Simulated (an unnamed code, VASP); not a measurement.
# SnO2 in two plane-wave programs, part 2 of 3

Aim: how closely do two programs agree when they are given the same cell, functional and k mesh? The cell is taken from a series of runs on this material, whose earlier steps may have relaxed, scaled, displaced or heated it; both programs get it as it stands.

VASP 6.6.1 and the unnamed code.

So far: The starting structure; the unnamed code: zone-centre phonons, PBE, pair 1.

## Step 3: VASP: zone-centre phonons, PBE, pair 1

Level of this step: PBE; plane waves and PAW (Sn_d, O) (VASP).

The same cell, functional and mesh now go to VASP, with its own data sets.

Lines of VASP's logs that name or quote its potential files are left out.

INCAR

```
SYSTEM = SnO2
PREC = Accurate
ENCUT = 600
EDIFF = 1E-08
NELM = 120
ISMEAR = 0
SIGMA = 0.01
LREAL = .FALSE.
ALGO = Normal
GGA = PE
NBANDS = 19
LORBIT = 11
LWAVE = .FALSE.
LCHARG = .FALSE.
ISIF = 2
LDIPOL = .TRUE.
IDIPOL = 3
DIPOL = 0.5 0.5 0.353
LVHAR = .TRUE.
IBRION = 8
LASPH = .TRUE.
GGA_COMPAT = .FALSE.
EFERMI = MIDGAP
NELMDL = -8
KPAR = 2
```

POSCAR

```
SnO2
1.0
    3.2595497814      0.0000000000      0.0000000000
   -1.6297748907      2.8228529156      0.0000000000
    0.0000000000      0.0000000000     28.3080000000
Sn O
1 2
Direct
    0.0000000000      0.0000000000      0.3532570298
    0.3333333333      0.6666666667      0.3884749451
    0.6666666667      0.3333333333      0.3180391145
```

KPOINTS

```
Automatic mesh
0
Gamma
9 9 1
0 0 0
```

Potentials, in the order of the species: Sn_d and O (PBE family, release 64).

Started as:

```
$ mpirun -np 2 vasp_std
```

Numbers of over 12 decimals in the logs are rounded to 6 here.

Log:

```text
[banner, memory and clock lines left out]
running    2 mpi-ranks, on    1 nodes
 distrk:  each k-point on    1 cores,    2 groups
 distr:  one band on    1 cores,    1 groups

 POSCAR found type information on POSCAR SnO
 POSCAR found :  2 types and       3 ions
 LDA part: xc-table for (Slater+PW92), standard interpolation
 POSCAR, INCAR and KPOINTS ok, starting setup
 FFT: planning ... GRIDC
 FFT: planning ... GRID_SOFT
 FFT: planning ... GRID
 WAVECAR not read
 entering main loop
       N       E                     dE             d eps       ncg     rms          rms(c)
DAV:   1     0.251644642555E+03    0.25164E+03   -0.12213E+04   536   0.123E+03
DAV:   2     0.187014984373E+02   -0.23294E+03   -0.22087E+03   620   0.276E+02
DAV:   3    -0.201291328309E+02   -0.38831E+02   -0.38034E+02   604   0.133E+02
DAV:   4    -0.211923206346E+02   -0.10632E+01   -0.10624E+01   628   0.264E+01
DAV:   5    -0.212077229457E+02   -0.15402E-01   -0.15401E-01   629   0.306E+00
DAV:   6    -0.212081280124E+02   -0.40507E-03   -0.40506E-03   614   0.503E-01
DAV:   7    -0.212081391973E+02   -0.11185E-04   -0.11185E-04   688   0.687E-02
DAV:   8    -0.212081393182E+02   -0.12087E-06   -0.12093E-06   625   0.742E-03    0.107E+01
DAV:   9    -0.182040793910E+02    0.30041E+01   -0.14340E+01   723   0.608E+01    0.444E+00
DAV:  10    -0.182047906754E+02   -0.71128E-03   -0.77805E-01   480   0.687E+00    0.226E+00
DAV:  11    -0.181835997716E+02    0.21191E-01   -0.86408E-02   556   0.302E+00    0.724E-01
DAV:  12    -0.181805592163E+02    0.30406E-02   -0.15754E-02   697   0.191E+00    0.106E-01
DAV:  13    -0.181811849935E+02   -0.62578E-03   -0.22498E-03   564   0.453E-01    0.406E-02
DAV:  14    -0.181812300580E+02   -0.45065E-04   -0.16539E-04   661   0.129E-01    0.175E-02
[...]
DAV:  19    -0.181815007943E+02   -0.21376E-04   -0.43955E-07   593   0.440E-03    0.115E-03
DAV:  20    -0.181815172916E+02   -0.16497E-04   -0.38893E-07   564   0.247E-03    0.109E-03
DAV:  21    -0.181815273054E+02   -0.10014E-04   -0.56369E-07   605   0.484E-03    0.519E-04
DAV:  22    -0.181815288012E+02   -0.14958E-05   -0.19379E-08   560   0.176E-03    0.213E-04
DAV:  23    -0.181815300334E+02   -0.12322E-05   -0.10776E-08   443   0.529E-04    0.763E-05
DAV:  24    -0.181815305903E+02   -0.55691E-06   -0.43008E-09   478   0.359E-04    0.492E-05
DAV:  25    -0.181815307974E+02   -0.20705E-06   -0.19621E-09   459   0.183E-04    0.367E-05
DAV:  26    -0.181815308074E+02   -0.99963E-08    0.71496E-11   553   0.837E-05
   1 F= -.18181531E+02 E0= -.18181531E+02  d E =0.000000E+00
 Linear response reoptimize wavefunctions to high precision
DAV:   1    -0.181815308139E+02   -0.65352E-08    0.10785E-10   388   0.496E-05
DAV:   2    -0.181815308139E+02    0.29104E-10    0.11637E-10   502   0.175E-05
 Linear response DOF=           4
 Linear response progress:
  Degree of freedom:   1/  4
       N       E                     dE             d eps       ncg     rms          rms(c)
RMM:   1    -0.200350797798E+00   -0.20035E+00    0.18686E+00  1217   0.174E+01
RMM:   2    -0.206785890533E+00   -0.64351E-02   -0.19016E-02  1737   0.112E+00    0.968E-02
RMM:   3    -0.206472925650E+00    0.31296E-03   -0.15049E-03  1791   0.272E-01    0.546E-02
RMM:   4    -0.206017103711E+00    0.45582E-03   -0.15867E-04  1823   0.944E-02    0.281E-02
RMM:   5    -0.205834146179E+00    0.18296E-03   -0.34437E-05  1874   0.429E-02    0.680E-03
RMM:   6    -0.205819664692E+00    0.14481E-04   -0.49858E-06  2037   0.160E-02    0.186E-03
RMM:   7    -0.205831432725E+00   -0.11768E-04   -0.98541E-07  2040   0.554E-03    0.435E-04
RMM:   8    -0.205831970076E+00   -0.53735E-06   -0.17395E-08  2058   0.209E-03    0.148E-04
RMM:   9    -0.205832858494E+00   -0.88842E-06    0.24970E-07  2036   0.941E-04    0.481E-05
RMM:  10    -0.205833065756E+00   -0.20726E-06    0.15262E-07  2105   0.458E-04    0.748E-06
RMM:  11    -0.205833082484E+00   -0.16728E-07    0.15046E-07  2130   0.253E-04    0.387E-06
RMM:  12    -0.205833087306E+00   -0.48222E-08    0.15030E-07  2090   0.157E-04    0.246E-06
RMM:  13    -0.205833090865E+00   -0.35589E-08    0.79910E-08  2030   0.108E-04    0.181E-06
 first order change of Fermi-energy   0.82589E-04
 force on displaced ion       1 direction 1 : -13.022   0.000   0.000
 Linear response progress:
  Degree of freedom:   2/  4
       N       E                     dE             d eps       ncg     rms          rms(c)
RMM:   1    -0.238732169025E+00   -0.23873E+00    0.22643E+00   646   0.188E+01
RMM:   2    -0.243547852670E+00   -0.48157E-02   -0.31050E-02   903   0.136E+00    0.342E-01
RMM:   3    -0.233782342024E+00    0.97655E-02   -0.22509E-02   886   0.848E-01    0.356E-01
[... 3 lines left out ...]
RMM:   7    -0.227934285341E+00    0.76042E-05   -0.33698E-04   915   0.885E-02    0.101E-02
RMM:   8    -0.228057530329E+00   -0.12324E-03   -0.65941E-05   958   0.313E-02    0.630E-03
RMM:   9    -0.228132709550E+00   -0.75179E-04   -0.36720E-05   937   0.164E-02    0.311E-03
RMM:  10    -0.228189955685E+00   -0.57246E-04   -0.16009E-05   874   0.112E-02    0.108E-03
RMM:  11    -0.228203508385E+00   -0.13553E-04   -0.82451E-06   908   0.674E-03    0.909E-04
RMM:  12    -0.228199118370E+00    0.43900E-05   -0.47137E-06   938   0.243E-03    0.536E-04
RMM:  13    -0.228189204707E+00    0.99137E-05   -0.23308E-06   938   0.208E-03    0.237E-04
RMM:  14    -0.228183967764E+00    0.52369E-05    0.10856E-06   926   0.761E-04    0.111E-04
RMM:  15    -0.228178793622E+00    0.51741E-05   -0.32124E-06   928   0.518E-04    0.686E-05
RMM:  16    -0.228176884023E+00    0.19096E-05    0.96657E-07   952   0.283E-04    0.500E-05
RMM:  17    -0.228175229380E+00    0.16546E-05   -0.52049E-07   925   0.214E-04    0.110E-05
RMM:  18    -0.228174927790E+00    0.30159E-06   -0.78992E-07   954   0.103E-04    0.695E-06
RMM:  19    -0.228174750546E+00    0.17724E-06   -0.28902E-08   907   0.103E-04    0.528E-06
RMM:  20    -0.228174741394E+00    0.91514E-08   -0.28223E-07   960   0.564E-05    0.152E-06
RMM:  21    -0.228174748748E+00   -0.73533E-08   -0.89398E-08   879   0.500E-05    0.774E-07
 first order change of Fermi-energy   0.27243E+00
 force on displaced ion       1 direction 3 :  -0.000  -0.000 -18.822
 Linear response progress:
  Degree of freedom:   3/  4
       N       E                     dE             d eps       ncg     rms          rms(c)
RMM:   1    -0.370611663957E+00   -0.37061E+00    0.24127E-01  3347   0.399E+00
RMM:   2    -0.355746456553E+00    0.14865E-01   -0.10951E-02  2646   0.114E+00    0.154E-01
RMM:   3    -0.357750605324E+00   -0.20041E-02   -0.16315E-03  2807   0.306E-01    0.836E-02
RMM:   4    -0.359357602386E+00   -0.16070E-02   -0.53114E-04  2716   0.166E-01    0.174E-02
RMM:   5    -0.359351766737E+00    0.58356E-05   -0.44676E-05  3079   0.434E-02    0.874E-03
RMM:   6    -0.359246990513E+00    0.10478E-03   -0.88563E-06  3138   0.188E-02    0.186E-03
RMM:   7    -0.359276330224E+00   -0.29340E-04   -0.10014E-06  3168   0.556E-03    0.900E-04
RMM:   8    -0.359269098944E+00    0.72313E-05   -0.95277E-08  3224   0.216E-03    0.187E-04
RMM:   9    -0.359269332566E+00   -0.23362E-06   -0.18972E-07  3377   0.717E-04    0.993E-05
RMM:  10    -0.359270596482E+00   -0.12639E-05    0.21263E-07  3252   0.303E-04    0.151E-05
RMM:  11    -0.359270563043E+00    0.33439E-07    0.23289E-07  3418   0.130E-04    0.543E-06
RMM:  12    -0.359270614526E+00   -0.51483E-07   -0.50315E-08  3307   0.790E-05    0.279E-06
RMM:  13    -0.359270592071E+00    0.22455E-07   -0.58261E-08  3327   0.609E-05    0.977E-07
RMM:  14    -0.359270599146E+00   -0.70754E-08   -0.37457E-08  2975   0.534E-05    0.371E-07
 first order change of Fermi-energy  -0.10999E-03
 force on displaced ion       2 direction 1 :  -8.699  -0.002   0.000
 Linear response progress:
  Degree of freedom:   4/  4
       N       E                     dE             d eps       ncg     rms          rms(c)
RMM:   1    -0.406904405487E+00   -0.40690E+00    0.21695E-01  1025   0.422E+00
RMM:   2    -0.386706343606E+00    0.20198E-01   -0.19777E-02   891   0.105E+00    0.255E-01
RMM:   3    -0.387246857403E+00   -0.54051E-03   -0.64817E-03   850   0.451E-01    0.146E-01
[... 18 lines left out ...]
RMM:  22    -0.388031022489E+00   -0.45967E-07    0.11982E-08   915   0.315E-05    0.475E-07
RMM:  23    -0.388031038830E+00   -0.16340E-07   -0.11442E-10   928   0.302E-05    0.156E-07
RMM:  24    -0.388031046627E+00   -0.77970E-08   -0.10147E-08   834   0.295E-05    0.878E-08
 first order change of Fermi-energy  -0.16218E+01
 force on displaced ion       2 direction 3 :   0.000   0.000 -13.657
 Linear response finished
```

From OUTCAR (step 3):

```text
ion  position               nearest neighbor table
   1  0.000  0.000  0.353-   3 2.13   2 2.13   3 2.13   2 2.13   3 2.13   2 2.13
   2  0.333  0.667  0.388-   1 2.13   1 2.13   1 2.13
   3  0.667  0.333  0.318-   1 2.13   1 2.13   1 2.13

  LATTYP: Found a hexagonal cell.
 ALAT       =     3.2595497814
 C/A-ratio  =     8.6846349645

 Subroutine GETGRP returns: Found 12 space group operations
 (whereof  6 operations were pure point group operations)

The static configuration has the point symmetry C_3v.
 The point group associated with its full space group is D_3d.

 Found     12 irreducible k-points:

   k-points           NKPTS =     12   k-points in BZ     NKDIM =     12   number of bands    NBANDS=     19

   dimension x,y,z NGX =    28 NGY =   28 NGZ =  240
   dimension x,y,z NGXF=    56 NGYF=   56 NGZF=  480

   ENCUT  =  600.0 eV  44.10 Ry    6.64 a.u.   6.51  6.51 56.54*2*pi/ulx,y,z

   NELECT =      26.0000    total number of electrons

 k-points in reciprocal lattice and weights: Automatic mesh
   0.00000000  0.00000000  0.00000000       0.012
   0.11111111 -0.00000000  0.00000000       0.074
   0.22222222  0.00000000  0.00000000       0.074
   0.33333333  0.00000000  0.00000000       0.074
   0.44444444  0.00000000  0.00000000       0.074
   0.11111111  0.11111111  0.00000000       0.074
   0.22222222  0.11111111  0.00000000       0.148
   0.33333333  0.11111111  0.00000000       0.148
   0.44444444  0.11111111  0.00000000       0.074
   0.22222222  0.22222222  0.00000000       0.074
   0.33333333  0.22222222  0.00000000       0.148
   0.33333333  0.33333333  0.00000000       0.025

 dipolmoment           0.000000      0.000000      0.000000 electrons x Angstroem

 average (electrostatic) potential at core
       1-111.4849       2 -79.6833       3 -79.6833

  Total       -0.7352142     -0.7352142      0.0160585      0.0000000      0.0000000     -0.0000000
  in kB       -4.5224044     -4.5224044      0.0987783      0.0000000      0.0000000     -0.0000000
  external PRESSURE =      -2.9820102 kB  Pullay stress =       0.0000000 kB

  energy-cutoff  :      600.00
  volume of cell :      260.47
      direct lattice vectors                 reciprocal lattice vectors
     3.259549781  0.000000000  0.000000000     0.306790835  0.177125771  0.000000000
    -1.629774891  2.822852916  0.000000000     0.000000000  0.354251543  0.000000000
     0.000000000  0.000000000 28.308000000     0.000000000  0.000000000  0.035325703

 POSITION                                       TOTAL-FORCE (eV/Angst)
 -----------------------------------------------------------------------------------
      0.00000      0.00000     10.00000        -0.000000      0.000000      0.000000
     -0.00000      1.88190     10.99695        -0.000000      0.000000      0.050575
      1.62977      0.94095      9.00305         0.000000     -0.000000     -0.050575
 -----------------------------------------------------------------------------------
    total drift:                               -0.000000     -0.000000      0.000027

 Eigenvectors and eigenvalues of the dynamical matrix
 ----------------------------------------------------

   1 f  =   16.206607 THz   101.829117 2PiTHz  540.594228 cm-1    67.025112 meV
             X         Y         Z           dx          dy          dz
      0.000000  0.000000 10.000000    -0.000000    0.000000   -0.390702
     -0.000000  1.881902 10.996949    -0.000000   -0.000000    0.650904
      1.629775  0.940951  9.003051     0.000000    0.000000    0.650904

   2 f  =   13.960964 THz    87.719322 2PiTHz  465.687622 cm-1    57.737880 meV
             X         Y         Z           dx          dy          dz
      0.000000  0.000000 10.000000     0.000000    0.000000    0.000000
     -0.000000  1.881902 10.996949     0.000000    0.000000   -0.707107
      1.629775  0.940951  9.003051    -0.000000   -0.000000    0.707107

   3 f  =   12.894273 THz    81.017106 2PiTHz  430.106648 cm-1    53.326404 meV
             X         Y         Z           dx          dy          dz
      0.000000  0.000000 10.000000    -0.000000    0.000000    0.000000
     -0.000000  1.881902 10.996949     0.000016   -0.707107   -0.000000
      1.629775  0.940951  9.003051    -0.000016    0.707107    0.000000

   4 f  =   12.894273 THz    81.017106 2PiTHz  430.106648 cm-1    53.326404 meV
             X         Y         Z           dx          dy          dz
      0.000000  0.000000 10.000000    -0.000000    0.000000    0.000000
     -0.000000  1.881902 10.996949     0.707107    0.000016   -0.000000
      1.629775  0.940951  9.003051    -0.707107   -0.000016    0.000000

   5 f  =   11.238327 THz    70.612490 2PiTHz  374.870233 cm-1    46.477964 meV
             X         Y         Z           dx          dy          dz
      0.000000  0.000000 10.000000     0.000008   -0.460721    0.000000
     -0.000000  1.881902 10.996949    -0.000011    0.627589   -0.000000
      1.629775  0.940951  9.003051    -0.000011    0.627589    0.000000

   6 f  =   11.238327 THz    70.612490 2PiTHz  374.870233 cm-1    46.477964 meV
             X         Y         Z           dx          dy          dz
      0.000000  0.000000 10.000000    -0.460721   -0.000008    0.000000
     -0.000000  1.881902 10.996949     0.627589    0.000011   -0.000000
      1.629775  0.940951  9.003051     0.627589    0.000011    0.000000

   7 f/i=    0.000881 THz     0.005535 2PiTHz    0.029386 cm-1     0.003643 meV
             X         Y         Z           dx          dy          dz
      0.000000  0.000000 10.000000    -0.080692    0.883869    0.000000
     -0.000000  1.881902 10.996949    -0.029619    0.324430   -0.000000
      1.629775  0.940951  9.003051    -0.029619    0.324430    0.000000

   8 f/i=    0.000881 THz     0.005535 2PiTHz    0.029386 cm-1     0.003643 meV
             X         Y         Z           dx          dy          dz
      0.000000  0.000000 10.000000     0.883869    0.080692    0.000000
     -0.000000  1.881902 10.996949     0.324430    0.029619   -0.000000
      1.629775  0.940951  9.003051     0.324430    0.029619    0.000000

   9 f/i=    1.258410 THz     7.906824 2PiTHz   41.976043 cm-1     5.204364 meV
             X         Y         Z           dx          dy          dz
      0.000000  0.000000 10.000000     0.000000    0.000000   -0.920517
     -0.000000  1.881902 10.996949     0.000000   -0.000000   -0.276268
      1.629775  0.940951  9.003051     0.000000   -0.000000   -0.276268

 ELASTIC MODULI CONTR FROM IONIC RELAXATION (kBar)
 Direction    XX          YY          ZZ          XY          YZ          ZX
 --------------------------------------------------------------------------------
 XX        -147.2257   -147.2162   -186.1961      0.0000     -0.8171      0.0000
 YY        -147.2162   -147.2257   -186.1961      0.0000      0.8171      0.0000
 ZZ        -186.1961   -186.1961   -235.4895      0.0000     -0.0000      0.0000
 XY           0.0000      0.0000      0.0000     -0.0047      0.0000     -0.7768
 YZ          -0.8171      0.8171     -0.0000      0.0000   -140.8764      0.0000
 ZX           0.0000      0.0000      0.0000     -0.7768      0.0000   -127.3200
 --------------------------------------------------------------------------------

 vacuum level on the upper side and lower side of the slab         1.915         1.915
```

The gap is read on the k-mesh alone, so it is an upper bound where the band edges lie off the mesh. Energies printed during the response cycles are not total energies of the cell.

## Step 4: Side by side

Known differences besides the potentials themselves: fixed occupations in the unnamed code, narrow Gaussian smearing in VASP; the unnamed code cuts the interaction across the vacuum, VASP repeats the sheet with a dipole correction (LDIPOL); the cutoff is 420 eV in the unnamed code and 600 eV in VASP. Total energies have different zeros and are not compared.

Compared:

```
                              quantity  unnamed  VASP  difference
frequency 1 of the sorted lists (cm⁻¹)     0.0  -42.0       +42.0
```

That frequency is where the two lists differ most. Here are all the zone-centre modes by rising frequency (cm⁻¹; imaginary ones negative). Three are rigid translations and should lie at zero:

```
program                                                      modes
 unnamed   0.0, 0.0, 0.0, 369.9, 369.9, 427.4, 427.4, 465.1, 511.0
   VASP  -42.0, 0.0, 0.0, 374.9, 374.9, 430.1, 430.1, 465.7, 540.6
```

Not compared: the zone-centre modes one by one (VASP has an acoustic mode far from zero). Where the cell holds vacuum, a pressure given here is an average over it and none of the material.

## Step 5: unnamed code: zone-centre phonons, PBE, pair 2

Second derivatives magnify differences that forces hide, and they need a tight electronic threshold.

The cell is taken from a series of runs on this material, whose earlier steps may have relaxed, scaled, displaced or heated it; both programs get it as it stands.

input.yaml

```yaml
crystal:
  lattice:
    - [3.2918225515, 0.0, 0.0]
    - [-1.6459112758, 2.7949038768, 0.0]
    - [0.0, 0.0, 28.308]
  atoms:
    - { symbol: Sn, position: [0.0, 0.0, 0.3532570298] }
    - { symbol: O, position: [0.3332926575, 0.6665853149, 0.3884838306] }
    - { symbol: O, position: [0.6667073425, 0.3334146851, 0.318030229] }
  periodic: [true, true, false]
kpoints:
  mp_grid: { grid: [9, 9, 1] }
hamiltonian:
  xc: pbe
  pseudopotentials: { kind: paw, paw: { folder: soft_1 } }
scf:
  occupations: { method: fixed }
output:
  eigenvalues: true
phonons:
  method: dfpt
```

Started as:

```
$ dft run input.yaml --threads 4 --pin off --max-ram 16384MiB --backend cpu --events-out ev --progress --plain --runs-dir out
```

Log:

```text
[...]
Crystal: 3 atoms, lattice volume = 260.443 Å³
Basis set: ecut = 420 eV, 5195 PW (Γ), exchange–correlation on 48×48×384 points (8 copies of the dense FFT grid, shifted against one another)
Bands: 17, of which v1, the nominal top of the filled ones, is band 13 counted from 1 (12 counted from 0)
Symmetry: 4 space group operations
[...]
k-point 2: bands = [... 9 lower, -10.3417, -9.4389, -8.7515, -8.3799, -4.0946, -1.4947, 0.3502, 0.7738]
  k-point 24: bands = [... 9 lower, -11.0379, -9.8527, -8.7395, -8.2160, -2.7366, 0.1573, 0.7571, 2.4189]
[...]
ASR residual: 2.468e-4 → 0.000e0 eV/Å²; symmetrization residual: 1.037e-5 eV/Å²
[...]
ASR residual per site (eV/Å²): 2.47e-4 3.75e-5 3.83e-5
  Γ frequencies (cm⁻¹): 0.00 0.00 0.00 357.53 380.78 421.97 432.05 465.77 512.08
[...]
[key lines of the parts left out:]
SCF converged after 10 iterations
Free energy (F): -7158.600356 eV
Fermi energy:    -8.215990 eV
```

The job ended after 29 s (4 threads of Arm Neoverse V2, shared host; peak memory 0.8 GiB).

## Going back: the dipole correction in a response run

The input of VASP's phonon run in step 3 combines linear response (IBRION = 8) with the dipole correction (LDIPOL). VASP doesn't warn of that, but in this version the combination can spoil the modes that move atoms along the normal. The modes show it: a free slab can be moved in any direction at no cost, so three of them must be zero, yet only two lie within 10 cm⁻¹ of zero.

The rerun leaves the dipole correction out. Changes to INCAR:

```diff
-LDIPOL = .TRUE.
-IDIPOL = 3
-DIPOL = 0.5 0.5 0.353
-LVHAR = .TRUE.
-KPAR = 2
+KPAR = 4
```

KPAR shares the k points among the ranks. The runs of the test:

| run | LDIPOL |
| --- | --- |
| first run | on |
| rerun | off |
| finite displacements | on |

The modes in cm⁻¹, with imaginary ones negative and each column sorted, so that a row need not be the same vibration throughout:

| no. | first run | rerun | finite displacements | unnamed code, unchanged |
| --- | --- | --- | --- | --- |
| 1 | -42.0 | 0.0 | -0.1 | 0.0 |
| 2 | 0.0 | 0.0 | -0.1 | 0.0 |
| 3 | 0.0 | 0.0 | 0.0 | 0.0 |
| 4 | 374.9 | 374.9 | 375.1 | 369.9 |
| 5 | 374.9 | 374.9 | 375.1 | 369.9 |
| 6 | 430.1 | 430.2 | 430.2 | 427.4 |
| 7 | 430.1 | 430.2 | 430.2 | 427.4 |
| 8 | 465.7 | 464.0 | 464.6 | 465.1 |
| 9 | 540.6 | 508.2 | 512.7 | 511.0 |

Finite displacements (IBRION = 6) are an independent check, and do work with the dipole correction. Row by row, the rerun and that check differ by at most 4.6 cm⁻¹. Differences are taken before rounding. The first run was on 2 MPI ranks of AMD EPYC 9R45 (Zen 5), shared host. The new runs used another build of VASP 6.6.1, on 4 MPI ranks of AMD EPYC (Zen 4) in a virtual machine, shared host.

Row by row, the first run and the rerun differ most at no. 1 (-42.0 against 0.0 cm⁻¹) and no. 9 (540.6 against 508.2 cm⁻¹). Row by row, the rerun and the unnamed code differ by at most 5.0 cm⁻¹. These values supersede the first ones. Other numbers and conclusions above still rest on the first settings, and may be off too.

[end of part 2 of 3]

[Lines on the potential files, build, host, timing and source positions are cut from VASP's logs without a mark.]

[Logs are printed without paths, hosts, clocks, repeated set-up lines and the standing remarks that a program may print on its own settings, such as how far it seeks lower states.]

[Hosts, paths, dates, database ids (printed as entryN), source tags and the programs' standing remarks are cut or masked in the printed files.]

[VASP runs that did not converge can be left out without a line of their own.]
